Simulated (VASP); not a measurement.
# MgO (Pmmm) in VASP: notebook, part 2 of 2

VASP 6.6.1. Earlier steps stand in the parts before.

### 5 Single point, PBE

INCAR reads:

```
PREC = Accurate ; ENCUT = 600
EDIFF = 1E-6 ; ISMEAR = 0
SIGMA = 0.1 ; LREAL = False
LASPH = True ; NELM = 120
ALGO = Normal ; ISIF = 2
LWAVE = False ; LCHARG = False
GGA = PE ; NBANDS = 33
GGA_COMPAT = False
```

KPOINTS reads:

```
Automatic mesh
0
Gamma
  6 6 4
```

POSCAR reads:

```
MgO
1.0
    2.8213732800      0.0000000000      0.0000000000
    0.0000000000      3.1846777400      0.0000000000
    0.0000000000      0.0000000000      7.3582453500
Mg O
3 3
Direct
    0.5000000000      0.5000000000      0.1780484600
    0.5000000000      0.5000000000      0.8219515400
    0.0000000000      0.0000000000      0.5000000000
    0.5000000000      0.0000000000      0.3219515400
    0.0000000000      0.5000000000      0.0000000000
    0.5000000000      0.0000000000      0.6780484600
```

Potentials or basis: VASP PAW PBE potentials, release 64 (Mg_sv, O).

The run is started by

```
$ cat potpaw_PBE.64/Mg_sv/POTCAR potpaw_PBE.64/O/POTCAR > POTCAR
$ mpirun -np 1 vasp_std > vasp.out
```

OUTCAR:

```text
PREC = Accurate
   ENCUT = 600
   EDIFF = 1E-6
   ISMEAR = 0
   LREAL = False
   LASPH = True
   NELM = 120
   ISIF = 2
   GGA = PE

 ion  position               nearest neighbor table
   1  0.500  0.500  0.178-   4 1.91   4 1.91   5 1.93   5 1.93
   2  0.500  0.500  0.822-   6 1.91   6 1.91   5 1.93   5 1.93
   3  0.000  0.000  0.500-   4 1.93   6 1.93   4 1.93   6 1.93
   4  0.500  0.000  0.322-   1 1.91   1 1.91   3 1.93   3 1.93
   5  0.000  0.500  0.000-   1 1.93   2 1.93   1 1.93   2 1.93
   6  0.500  0.000  0.678-   2 1.91   2 1.91   3 1.93   3 1.93
[... 1073 lines left out ...]
  -------------------------------------------------------------------------------------
  Total       10.0662966      4.4014038      9.5895437      0.0000000      0.0000000      0.0000000
  in kB      243.9383046    106.6599782    232.3850689      0.0000000      0.0000000      0.0000000
  external PRESSURE =     194.3277839 kB  Pullay stress =       0.0000000 kB

 VOLUME and BASIS-vectors are now :
 -----------------------------------------------------------------------------
  energy-cutoff  :      600.00
  volume of cell :       66.12
      direct lattice vectors                 reciprocal lattice vectors
     2.821373280  0.000000000  0.000000000     0.354437326  0.000000000  0.000000000
     0.000000000  3.184677740  0.000000000     0.000000000  0.314003514  0.000000000
     0.000000000  0.000000000  7.358245350     0.000000000  0.000000000  0.135901965

 POSITION                                       TOTAL-FORCE (eV/Angst)
 -----------------------------------------------------------------------------------
      1.41069      1.59234      1.31012         0.000000     -0.000000     -1.024496
      1.41069      1.59234      6.04812         0.000000      0.000000      1.024496
      0.00000      0.00000      3.67912         0.000000     -0.000000      0.000000
      1.41069      0.00000      2.36900         0.000000     -0.000000      0.148828
      0.00000      1.59234      0.00000         0.000000     -0.000000      0.000000
      1.41069      0.00000      4.98925         0.000000     -0.000000     -0.148828
 -----------------------------------------------------------------------------------
    total drift:                                0.000000      0.000000      0.000000

  FREE ENERGIE OF THE ION-ELECTRON SYSTEM (eV)
  ---------------------------------------------------
  free  energy   TOTEN  =       -33.1482836782 eV

  energy  without entropy=      -33.1482836782  energy(sigma->0) =      -33.14828368
```

stdout:

```text
POSCAR found type information on POSCAR MgO
 POSCAR found :  2 types and       6 ions
 scaLAPACK will be used
 LDA part: xc-table for (Slater+PW92), standard interpolation
 POSCAR, INCAR and KPOINTS ok, starting setup
 FFT: planning ... GRIDC
 FFT: planning ... GRID_SOFT
 FFT: planning ... GRID
 WAVECAR not read
 entering main loop
```

Run time: 87 s. Hardware: 1 thread of Intel Xeon Platinum 8375C at 2.90GHz (Ice Lake), shared host; peak memory 0.24 GiB.

Results:

```
Free energy            : -33.1483 eV
Pressure               : 19.4 GPa
Largest force          : 1.024 eV/Å
Band gap on the k mesh : 1.01 eV, indirect (least direct gap 1.47 eV)
```

Forces on the atoms (eV/Å):
```
Mg   0.000  0.000 -1.024
Mg   0.000  0.000  1.024
Mg   0.000  0.000  0.000
O    0.000  0.000  0.149
O    0.000  0.000  0.000
O    0.000  0.000 -0.149
```

Levels at points of the mesh, in eV from the valence-band top:
| k point | band 21 | band 22 | band 23 | band 24 | band 25 | band 26 | band 27 | band 28 |
| --- | --- | --- | --- | --- | --- | --- | --- | --- |
| (0.00, 0.00, 0.00) | -1.48 | -1.45 | -0.89 | -0.46 | 1.01 | 5.07 | 5.80 | 8.47 |
| (0.50, 0.00, 0.00) | -2.03 | -2.03 | -1.97 | 0.00 | 4.98 | 7.03 | 7.64 | 8.68 |
| (0.00, 0.50, 0.00) | -2.03 | -1.33 | -1.32 | -0.80 | 4.02 | 7.80 | 8.32 | 8.42 |
| (0.50, 0.50, 0.00) | -3.22 | -2.16 | -1.77 | -1.26 | 2.81 | 5.95 | 7.27 | 8.33 |
| (0.00, 0.00, 0.50) | -1.49 | -1.48 | -0.89 | -0.45 | 1.63 | 3.95 | 6.44 | 9.28 |
| (0.50, 0.00, 0.50) | -2.11 | -2.03 | -1.75 | 0.00 | 4.99 | 6.95 | 7.42 | 9.56 |
| (0.00, 0.50, 0.50) | -1.33 | -1.33 | -1.12 | -0.80 | 4.03 | 7.39 | 7.90 | 9.13 |
| (0.50, 0.50, 0.50) | -2.88 | -2.18 | -1.86 | -1.21 | 3.10 | 5.23 | 7.51 | 8.31 |

Caveat: the cutoff is under 1.25 times the usual one of these potentials, so pressure, stress and relaxed cells hold a basis-set (Pulay) error; forces of over 1 eV/Å act on the atoms, so gaps and moduli don't describe the material at rest.

### 6 The runs side by side

```csv
potentials or basis,cell,k mesh,cutoff (eV),smearing,second run,gap on the mesh (eV),pressure (GPa),largest force (eV/Å)
"VASP PAW PBE potentials, release 64 (Mg, O)","a = 2.821, b = 3.185, c = 7.358 Å, 6 atoms",6 × 6 × 4,520,gaussian 0.1 eV,-,0.95,19.2,1.07
"VASP PAW PBE potentials, release 64 (Mg, O)","a = 2.978, b = 3.232, c = 7.778 Å, 6 atoms",6 × 6 × 4,520,gaussian 0.1 eV,-,1.25,-0.2,0.02
"VASP PAW PBE potentials, release 64 (Mg, O)","a = 2.979, b = 3.234, c = 7.781 Å, 6 atoms",10 × 8 × 4,520,gaussian 0.02 eV,-,1.25,-0.4,0.01
"VASP PAW PBE potentials, release 64 (Mg_sv, O)","a = 2.821, b = 3.185, c = 7.358 Å, 6 atoms",6 × 6 × 4,600,gaussian 0.1 eV,valence_matched,1.01,19.4,1.02
```

Alike in all rows: task single point; level PBE; no spin polarisation.

Caveats: forces of over 1 eV/Å act on the atoms, so gaps and moduli don't describe the material at rest (some runs); the cutoff is under 1.25 times the usual one of these potentials, so pressure, stress and relaxed cells hold a basis-set (Pulay) error (some runs).

Absolute energies hang on the potentials; compare differences alone.

A closer look at the VASP input:

There is a fault in the input of one of the VASP runs behind these results (MgO, PBE, 6×6×4 mesh, Mg_sv). ENCUT = 600 eV leaves little margin over the default cutoff (ENMAX) of the Mg_sv potential. An incomplete basis shows most in the stress, where it acts as a false pressure (Pulay stress), and so also in a relaxed cell. The usual choice for stresses is about 1.3 times the largest ENMAX.

So the calculation was run again with this line in the INCAR, all else as before:

```
ENCUT = 650
```

|  | first run | second run |
| --- | --- | --- |
| pressure (GPa) | 19.43 | 19.05 |
| gap on the k mesh (eV) | 1.01 | 1.01 |
| largest force on an atom (eV/Å) | 1.024 | 1.028 |

With the change the pressure falls by 0.38 GPa. As far as this setting goes, the second run's values are the better ones. The other settings and the input cell are as before, and weren't tested.

Both runs used VASP 6.6.1, the later one in a build with local bug fixes that don't change this comparison. The second took 66 s on one core of an Intel Xeon 6975P-C, on a shared host.
